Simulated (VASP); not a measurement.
# Quasiparticle energies of NaCl in VASP, part 4 of 6

Aim: the quasiparticle gap of NaCl, and what it costs to get it. The cell is of the rock-salt type, one of the forms listed for this formula, which need not be the common one. The start is a cell from a database of measured crystal structures.

VASP 6.6.1, plane waves and PAW; the level of theory is named at each step.

So far, quasiparticle gap on the mesh (eV): step 4 (evGW0) 8.63. Also gap on the k-mesh (eV): step 3 (empty bands, functional PBE) 5.16.

The database entry behind the starting cell differs from later determinations by our own check (an axis about 0.4 % short against later determinations), so it need not match the best structure at ambient conditions.

### Step 5. QPGW0

This step: QPGW0 on PBE; plane waves and PAW (Na_sv_GW, Cl_GW) (VASP 6.6.1).

Here the orbitals are updated too, by diagonalising a Hermitian self-energy in the bands up to NBANDSGW.

Input file INCAR:

```
SYSTEM = NaCl
PREC = Accurate
ENCUT = 400
ISMEAR = 0
SIGMA = 0.01
LREAL = .FALSE.
GGA = PE
NBANDS = 288
ALGO = QPGW0
NELMGW = 4
ENCUTGW = 200
NOMEGA = 48
PRECFOCK = Fast
NBANDSGW = 24
LWAVE = .FALSE.
LCHARG = .FALSE.
```

Input file POSCAR:

```
NaCl
1.0
    0.0000000000      2.8100000000      2.8100000000
    2.8100000000      0.0000000000      2.8100000000
    2.8100000000      2.8100000000      0.0000000000
Na Cl
1 1
Direct
    0.0000000000      0.0000000000      0.0000000000
    0.5000000000      0.5000000000      0.5000000000
```

Input file KPOINTS:

```
Automatic mesh
0
Gamma
6 6 6
0 0 0
```

The projector-augmented-wave data sets are Na_sv_GW and Cl_GW (PBE family, release 64).

On the command line:

```console
$ mpirun -np 8 vasp_std
```

The program printed:

```text
[banner, memory and clock lines left out]
running    8 mpi-ranks, on    1 nodes
 distrk:  each k-point on    8 cores,    1 groups
 distr:  one band on    1 cores,    8 groups

 POSCAR found type information on POSCAR NaCl
 POSCAR found :  2 types and       2 ions
 [... a notice as in an earlier step ...]

 [... a notice as in an earlier step ...]

 LDA part: xc-table for (Slater+PW92), standard interpolation
 found WAVECAR, reading the header
 POSCAR, INCAR and KPOINTS ok, starting setup
 FFT: planning ... GRIDC
 FFT: planning ... GRID_SOFT
 FFT: planning ... GRID
 reading WAVECAR
 the WAVECAR file was read successfully
 initial charge from wavefunction
 available memory per node:     63.82 GB, setting MAXMEM to     65352

 The Fermi energy was updated, please check that it is located mid-gap
 values below the HOMO (VB) or above the LUMO (CB) will cause erroneous energies
 E-fermi :   1.7024

 calculate exact exchange contribution
 the WAVEDER file was read successfully
energies w=
    0.000    0.000    1.664    0.000    3.321    0.000    4.965    0.000
    6.592    0.000    8.197    0.000    9.777    0.000   11.329    0.000
   12.854    0.000   14.351    0.000   15.822    0.000   17.269    0.000
   18.695    0.000   20.103    0.000   21.497    0.000   22.882    0.000
   24.261    0.000   25.642    0.000   27.028    0.000   28.425    0.000
   29.841    0.000   31.281    0.000   32.754    0.000   34.268    0.000
   35.831    0.000   37.456    0.000   39.154    0.000   40.938    0.000
   42.825    0.000   44.835    0.000   46.989    0.000   49.317    0.000
   51.850    0.000   54.632    0.000   57.713    0.000   61.159    0.000
   65.055    0.000   69.511    0.000   74.674    0.000   80.746    0.000
   88.005    0.000   96.855    0.000  107.897    0.000  122.069    0.000
  140.918    0.000  167.189    0.000  206.268    0.000  270.355    0.000
 responsefunction array rank=     296
 LDA part: xc-table for (Slater+PW92), standard interpolation

 min. memory requirement per mpi rank    676.3 MB, per node   5410.6 MB

 allocating   6 responsefunctions rank=   296
 shmem allocating  48 responsefunctions rank=   296
 response function shared by NCSHMEM nodes    1
 Doing            6  frequencies on each core in blocks of           48
NQ=   1    0.0000    0.0000    0.0000,
|.........|.........|.........|.........|.........|.........|.........|.........
 performed       1188000 updates of chi_q(r,r)
[... 39 lines left out ...]
 performed      29548000 updates of chi_q(r,r)
 total number of BLAS operations      19314.64 Gflops
NQ=  12   -0.3333    0.3333    0.0000,
|.........|.........|.........|.........|.........|.........|.........|.........
 performed      32451000 updates of chi_q(r,r)
 total number of BLAS operations      21187.82 Gflops
NQ=  13    0.5000    0.5000    0.0000,
|.........|.........|.........|.........|.........|.........|.........|.........
 performed      34054000 updates of chi_q(r,r)
 total number of BLAS operations      22237.16 Gflops
NQ=  14    0.5000    0.3333    0.1667,
|.........|.........|.........|.........|.........|.........|.........|.........
 performed      37703000 updates of chi_q(r,r)
 total number of BLAS operations      24658.81 Gflops
NQ=  15   -0.3333    0.3333    0.1667,
|.........|.........|.........|.........|.........|.........|.........|.........
 performed      40993000 updates of chi_q(r,r)
 total number of BLAS operations      26751.96 Gflops
NQ=  16   -0.3333    0.5000    0.1667,
|.........|.........|.........|.........|.........|.........|.........|.........
 performed      43896000 updates of chi_q(r,r)
 total number of BLAS operations      28598.85 Gflops
 resolving degeneracies of screened two electron integrals

 calculate QP shifts <psi_nk| G(iteration)W_0 |psi_nk>: iteration 1

 QP shifts <psi_nk| G(iteration)W_0 |psi_nk>: iteration 1
 NQ=           1  operations          48
 NQ=           2  operations           6
 NQ=           3  operations           6
 NQ=           4  operations          12
 NQ=           5  operations           8
 NQ=           6  operations           2
 NQ=           7  operations           2
 NQ=           8  operations           2
 NQ=           9  operations           4
 NQ=          10  operations           8
 NQ=          11  operations           2
 NQ=          12  operations           4
 NQ=          13  operations          16
 NQ=          14  operations           2
 NQ=          15  operations           2
 NQ=          16  operations           4
 allocating   6 responsefunctions rank=   296
[...]
NQ=   4    0.5000    0.0000    0.0000,
|.........|.........|.........|.........|.........|.........|.........|.........
 performed       7877000 updates of chi_q(r,r)
 total number of BLAS operations       5074.63 Gflops
NQ=   5    0.1667    0.1667    0.0000,
|.........|.........|.........|.........|.........|.........|.........|.........
 performed      10019000 updates of chi_q(r,r)
 total number of BLAS operations       6566.39 Gflops
NQ=   6    0.3333    0.1667    0.0000,
|.........|.........|.........|.........|.........|.........|.........|.........
 performed      13640000 updates of chi_q(r,r)
 total number of BLAS operations       9020.03 Gflops
NQ=   7    0.5000    0.1667    0.0000,
|.........|.........|.........|.........|.........|.........|.........|.........
 performed      17261000 updates of chi_q(r,r)
 total number of BLAS operations      11243.26 Gflops
NQ=   8   -0.3333    0.1667    0.0000,
|.........|.........|.........|.........|.........|.........|.........|.........
 performed      20882000 updates of chi_q(r,r)
 total number of BLAS operations      13580.28 Gflops
NQ=   9   -0.1667    0.1667    0.0000,
|.........|.........|.........|.........|.........|.........|.........|.........
 performed      23785000 updates of chi_q(r,r)
 total number of BLAS operations      15601.37 Gflops
NQ=  10    0.3333    0.3333    0.0000,
|.........|.........|.........|.........|.........|.........|.........|.........
 performed      25927000 updates of chi_q(r,r)
 total number of BLAS operations      17043.00 Gflops
NQ=  11    0.5000    0.3333    0.0000,
|.........|.........|.........|.........|.........|.........|.........|.........
 performed      29548000 updates of chi_q(r,r)
 total number of BLAS operations      19314.64 Gflops
NQ=  12   -0.3333    0.3333    0.0000,
|.........|.........|.........|.........|.........|.........|.........|.........
 performed      32451000 updates of chi_q(r,r)
 total number of BLAS operations      21187.82 Gflops
NQ=  13    0.5000    0.5000    0.0000,
|.........|.........|.........|.........|.........|.........|.........|.........
 performed      34054000 updates of chi_q(r,r)
 total number of BLAS operations      22237.16 Gflops
NQ=  14    0.5000    0.3333    0.1667,
|.........|.........|.........|.........|.........|.........|.........|.........
 performed      37703000 updates of chi_q(r,r)
 total number of BLAS operations      24658.81 Gflops
NQ=  15   -0.3333    0.3333    0.1667,
|.........|.........|.........|.........|.........|.........|.........|.........
 performed      40993000 updates of chi_q(r,r)
 total number of BLAS operations      26751.96 Gflops
NQ=  16   -0.3333    0.5000    0.1667,
|.........|.........|.........|.........|.........|.........|.........|.........
 performed      43896000 updates of chi_q(r,r)
 total number of BLAS operations      28598.85 Gflops
 resolving degeneracies of screened two electron integrals

 QP shifts <psi_nk| G(iteration)W_0 |psi_nk>: iteration 3
 NQ=           1  operations          48
 NQ=           2  operations           6
 NQ=           3  operations           6
 NQ=           4  operations          12
 NQ=           5  operations           8
 NQ=           6  operations           2
 NQ=           7  operations           2
 NQ=           8  operations           2
 NQ=           9  operations           4
 NQ=          10  operations           8
 NQ=          11  operations           2
 NQ=          12  operations           4
 NQ=          13  operations          16
 NQ=          14  operations           2
 NQ=          15  operations           2
 NQ=          16  operations           4
 allocating   6 responsefunctions rank=   296
 shmem allocating  48 responsefunctions rank=   296
 response function shared by NCSHMEM nodes    1
 Doing            6  frequencies on each core in blocks of           48
NQ=   1    0.0000    0.0000    0.0000,
|.........|.........|.........|.........|.........|.........|.........|.........
 performed       1188000 updates of chi_q(r,r)
[... 3 lines left out ...]
 performed       3648000 updates of chi_q(r,r)
 total number of BLAS operations       2405.86 Gflops
NQ=   3    0.3333    0.0000    0.0000,
|.........|.........|.........|.........|.........|.........|.........|.........
 performed       6108000 updates of chi_q(r,r)
 total number of BLAS operations       4027.33 Gflops
NQ=   4    0.5000    0.0000    0.0000,
|.........|.........|.........|.........|.........|.........|.........|.........
 performed       7877000 updates of chi_q(r,r)
 total number of BLAS operations       5074.63 Gflops
NQ=   5    0.1667    0.1667    0.0000,
|.........|.........|.........|.........|.........|.........|.........|.........
 performed      10019000 updates of chi_q(r,r)
 total number of BLAS operations       6566.39 Gflops
NQ=   6    0.3333    0.1667    0.0000,
|.........|.........|.........|.........|.........|.........|.........|.........
 performed      13640000 updates of chi_q(r,r)
 total number of BLAS operations       9020.03 Gflops
NQ=   7    0.5000    0.1667    0.0000,
|.........|.........|.........|.........|.........|.........|.........|.........
 performed      17261000 updates of chi_q(r,r)
 total number of BLAS operations      11243.26 Gflops
NQ=   8   -0.3333    0.1667    0.0000,
|.........|.........|.........|.........|.........|.........|.........|.........
 performed      20882000 updates of chi_q(r,r)
 total number of BLAS operations      13580.28 Gflops
NQ=   9   -0.1667    0.1667    0.0000,
|.........|.........|.........|.........|.........|.........|.........|.........
 performed      23785000 updates of chi_q(r,r)
 total number of BLAS operations      15601.37 Gflops
NQ=  10    0.3333    0.3333    0.0000,
|.........|.........|.........|.........|.........|.........|.........|.........
 performed      25927000 updates of chi_q(r,r)
 total number of BLAS operations      17043.00 Gflops
NQ=  11    0.5000    0.3333    0.0000,
|.........|.........|.........|.........|.........|.........|.........|.........
 performed      29548000 updates of chi_q(r,r)
 total number of BLAS operations      19314.64 Gflops
NQ=  12   -0.3333    0.3333    0.0000,
|.........|.........|.........|.........|.........|.........|.........|.........
 performed      32451000 updates of chi_q(r,r)
 total number of BLAS operations      21187.82 Gflops
NQ=  13    0.5000    0.5000    0.0000,
|.........|.........|.........|.........|.........|.........|.........|.........
 performed      34054000 updates of chi_q(r,r)
 total number of BLAS operations      22237.16 Gflops
NQ=  14    0.5000    0.3333    0.1667,
|.........|.........|.........|.........|.........|.........|.........|.........
 performed      37703000 updates of chi_q(r,r)
 total number of BLAS operations      24658.81 Gflops
NQ=  15   -0.3333    0.3333    0.1667,
|.........|.........|.........|.........|.........|.........|.........|.........
 performed      40993000 updates of chi_q(r,r)
 total number of BLAS operations      26751.96 Gflops
NQ=  16   -0.3333    0.5000    0.1667,
|.........|.........|.........|.........|.........|.........|.........|.........
 performed      43896000 updates of chi_q(r,r)
 total number of BLAS operations      28598.85 Gflops
 resolving degeneracies of screened two electron integrals

 QP shifts <psi_nk| G(iteration)W_0 |psi_nk>: iteration 4
 NQ=           1  operations          48
 NQ=           2  operations           6
 NQ=           3  operations           6
 NQ=           4  operations          12
 NQ=           5  operations           8
 NQ=           6  operations           2
 NQ=           7  operations           2
 NQ=           8  operations           2
 NQ=           9  operations           4
 NQ=          10  operations           8
 NQ=          11  operations           2
 NQ=          12  operations           4
 NQ=          13  operations          16
 NQ=          14  operations           2
 NQ=          15  operations           2
 NQ=          16  operations           4
 entering main loop
```

Elapsed: 57 min, on 8 MPI ranks of Intel Xeon Platinum 8259CL at 2.50GHz (Skylake/Cascade Lake), shared host; peak memory 6 GiB.

From OUTCAR (step 5):

```text
   NELECT =      16.0000    total number of electrons

 E-fermi :   1.7024

 QP shifts <psi_nk| G(iteration)W_0 |psi_nk>: iteration 1
 k-point   1 :       0.0000    0.0000    0.0000
  band No. DFT-energies  QP-energies  QP-e(diag)   sigma(DFT)    Z            occupation
    ...
      5     -13.5584     -15.3105     -15.2922     -15.9968       0.7110       2.0000
      6      -0.8754      -2.9911      -2.9901      -3.5350       0.7951       2.0000
      7      -0.8754      -2.9911      -2.9901      -3.5350       0.7951       2.0000
      8      -0.8754      -2.9911      -2.9901      -3.5350       0.7951       2.0000
      9       4.2803       5.1168       5.1272       5.2733       0.8528       0.0000
     10      10.1739      11.3125      11.3528      11.5753       0.8412       0.0000
     11      10.1739      11.3125      11.3528      11.5753       0.8412       0.0000
     12      10.1739      11.3125      11.3528      11.5753       0.8412       0.0000
    ...

     23      26.7363      26.7363      26.7363      26.7363       1.0000       0.0000
     24      26.7363      26.7363      26.7363      26.7363       1.0000       0.0000

 k-point   2 :       0.1667    0.0000    0.0000
  band No. DFT-energies  QP-energies  QP-e(diag)   sigma(DFT)    Z            occupation
    ...
      5     -13.4760     -15.2195     -15.2033     -15.9059       0.7109       2.0000
      6      -1.4842      -3.6561      -3.6455      -4.2175       0.7907       2.0000
      7      -0.9458      -3.0935      -3.0749      -3.6234       0.7951       2.0000
      8      -0.9458      -3.0935      -3.0749      -3.6234       0.7951       2.0000
      9       5.0980       5.9813       5.9857       6.1481       0.8453       0.0000
     10       9.4182      10.4295      10.4619      10.6611       0.8397       0.0000
     11      10.4557      11.6295      11.6691      11.9036       0.8381       0.0000
     12      10.4557      11.6295      11.6691      11.9036       0.8381       0.0000
    ...

 QP shifts <psi_nk| G(iteration)W_0 |psi_nk>: iteration 2
 k-point   1 :       0.0000    0.0000    0.0000
  band No. DFT-energies  QP-energies  QP-e(diag)   sigma(DFT)    Z            occupation
    ...
      5     -15.3105     -15.8596     -15.8513     -16.0703       0.7117       2.0000
      6      -2.9911      -3.3573      -3.3571      -3.4478       0.8016       2.0000
      7      -2.9911      -3.3573      -3.3571      -3.4478       0.8016       2.0000
      8      -2.9911      -3.3573      -3.3571      -3.4478       0.8016       2.0000
      9       5.1168       5.2282       5.2205       5.2379       0.8563       0.0000
     10      11.3125      11.4286      11.4303      11.4520       0.8442       0.0000
     11      11.3125      11.4286      11.4303      11.4520       0.8442       0.0000
     12      11.3125      11.4286      11.4303      11.4520       0.8442       0.0000
    ...

 QP shifts <psi_nk| G(iteration)W_0 |psi_nk>: iteration 3
 k-point   1 :       0.0000    0.0000    0.0000
  band No. DFT-energies  QP-energies  QP-e(diag)   sigma(DFT)    Z            occupation
    ...
      5     -15.8596     -16.0372     -16.0304     -16.0995       0.7121       2.0000
      6      -3.3573      -3.4677      -3.4676      -3.4947       0.8021       2.0000
      7      -3.3573      -3.4677      -3.4676      -3.4947       0.8021       2.0000
      8      -3.3573      -3.4677      -3.4676      -3.4947       0.8021       2.0000
      9       5.2282       5.2470       5.2374       5.2389       0.8563       0.0000
     10      11.4286      11.4405      11.4412      11.4436       0.8445       0.0000
     11      11.4286      11.4405      11.4412      11.4436       0.8445       0.0000
     12      11.4286      11.4405      11.4412      11.4436       0.8445       0.0000
    ...

     24      28.6210      28.6210      28.6210      28.6210       1.0000       0.0000

 QP shifts <psi_nk| G(iteration)W_0 |psi_nk>: iteration 4
 k-point   1 :       0.0000    0.0000    0.0000
  band No. DFT-energies  QP-energies  QP-e(diag)   sigma(DFT)    Z            occupation
    ...
      5     -16.0372     -16.1019     -16.0949     -16.1182       0.7124       2.0000
      6      -3.4677      -3.5138      -3.5137      -3.5250       0.8021       2.0000
      7      -3.4677      -3.5138      -3.5137      -3.5250       0.8021       2.0000
      8      -3.4677      -3.5138      -3.5137      -3.5250       0.8021       2.0000
      9       5.2470       5.2545       5.2444       5.2440       0.8562       0.0000
     10      11.4405      11.4440      11.4448      11.4456       0.8446       0.0000
     11      11.4405      11.4440      11.4448      11.4456       0.8446       0.0000
     12      11.4405      11.4440      11.4448      11.4456       0.8446       0.0000
    ...

[... 16 parts as in an earlier step ...]

[... 29 further parts left out ...]
```

Numbers from this step:

| Quantity | Value |
| --- | --- |
| quasiparticle gap on the mesh | 8.768 eV |
| smallest direct quasiparticle gap on the mesh | 8.768 eV |

QP gap by iteration, by row:

| iteration | gap (eV) | direct gap (eV) |
| --- | --- | --- |
| 1 | 8.108 | 8.108 |
| 2 | 8.585 | 8.585 |
| 3 | 8.715 | 8.715 |
| 4 | 8.768 | 8.768 |

GW takes the gap from 5.156 to 8.768 eV. That is +139 meV against evGW0 on PBE. The last pass still moved it by +54 meV. The value holds for 288 bands, ENCUTGW = 200 eV and this mesh, and isn't shown to be converged in them.

### Rerun on a finer frequency grid

The main run discussed here is shown in an earlier part, not in this one.

The frequency grid of the run of evGW0 on PBE for NaCl with 288 bands and a gap of 8.630 eV drew no warning, which doesn't mean that it is fine enough. With NOMEGA = 48 and the range left to VASP, the grid reaches 270 eV, and near 10 eV its points lie 1.55 eV apart. A coarse grid also brings a wide broadening, because the default CSHIFT goes as OMEGAMAX/NOMEGA, and that shifts the quasiparticle levels.

The rerun takes more frequencies, sets the end of the grid's dense part (OMEGAMAX), and fixes CSHIFT so that grid and broadening can be tested one at a time. After a fresh ground state and empty bands, the GW step runs with these changes:

```diff
-NOMEGA = 48
+NOMEGA = 384
+MAXMEM = 1400
+OMEGAMAX = 30
+CSHIFT = 0.2
```

MAXMEM only caps each rank's memory. Started by `mpirun -np 16 vasp_std`, it gives these band edges in OUTCAR:

```text
 k-point   1 :       0.0000    0.0000    0.0000
  band No. old QP-enery  QP-energies   sigma(KS)   T+V_ion+V_H  V^pw_x(r,r')   Z            occupation Imag(sigma)
    ...
      8      -3.3754      -3.3862     -17.0491      13.6602     -18.8681       0.7996       2.0000       0.0217
      9       5.1835       5.1836      -7.2613      12.4450      -4.1182       0.8616       0.0000      -0.0317
```

The series that tests it:

| run | NOMEGA | OMEGAMAX (eV) | CSHIFT (eV) | spacing near 10 eV (eV) | gap (eV) | wall time |
| --- | --- | --- | --- | --- | --- | --- |
| first run | 48 | default | default | 1.55 | 8.630 | 17 min |
| the same again | 48 | default | default | 1.55 | 8.630 | 21 min |
| test | 192 | 30 | 0.4 | 0.30 | 8.582 | 14 min |
| test | 192 | 30 | 0.2 | 0.30 | 8.569 | 15 min |
| rerun | 384 | 30 | 0.2 | 0.15 | 8.570 | 28 min |

Doubling the grid from 192 to 384 points moves the gap by 1 meV. Halving the broadening from 0.4 to 0.2 eV moves it by 13 meV. That leaves about 0.02 eV of doubt from the frequency integration. The first run was on 8 MPI ranks of Intel Xeon Platinum 8259CL at 2.50GHz (Skylake/Cascade Lake), shared host. The new runs used another build of VASP 6.6.1, on 16 MPI ranks of AMD EPYC (Zen 4) in a virtual machine, shared host.

Each of these GW runs was repeated in this way:

| run | first gap (eV) | rerun (eV) | change (eV) | NOMEGA | last doubling (eV) | wall time, on various hosts |
| --- | --- | --- | --- | --- | --- | --- |
| evGW0 on PBE | 8.630 | 8.570 | -0.060 | 48 → 384 | +0.001 | 17 min (8 ranks) → 28 min (16 ranks) |
| QPGW0 on PBE (step 5) | 8.768 | 8.709 | -0.060 | 48 → 384 | 0.000 | 57 min (8 ranks) → 60 min (8 ranks) |

The gaps move by -0.060 eV. The reruns' values replace the first ones, but for the doubts below. Any other number above that rests on the quasiparticle levels is still that of the coarse grid. Convergence in the bands, the response cutoff and the k mesh is a separate matter, which this test doesn't settle.

- QPGW0 on PBE (step 5). Iterated levels are sensitive to grid and broadening: over the finer runs of its series the gap ranges from 8.71 to 8.72 eV, so the rerun's is at least that uncertain. The last of its 4 passes still moves the gap by 0.05 eV, so it hasn't reached self-consistency.

(Continued in part 5 of 6.)

[Lines on the potential files, build, host, timing and source positions are cut from VASP's logs without a mark.]

[Logs are printed without paths, hosts, clocks, repeated set-up lines and the standing remarks that a program may print on its own settings, such as how far it seeks lower states.]

[Hosts, paths, dates, database ids (printed as entryN), source tags and the programs' standing remarks are cut or masked in the printed files.]

[Pressures printed for these runs are not shown converged in the cutoff: they can be off by several GPa and have the wrong sign.]

[In band tables of VASP the shares of atoms and orbitals are scaled to a sum of 1 inside the atoms' spheres.]
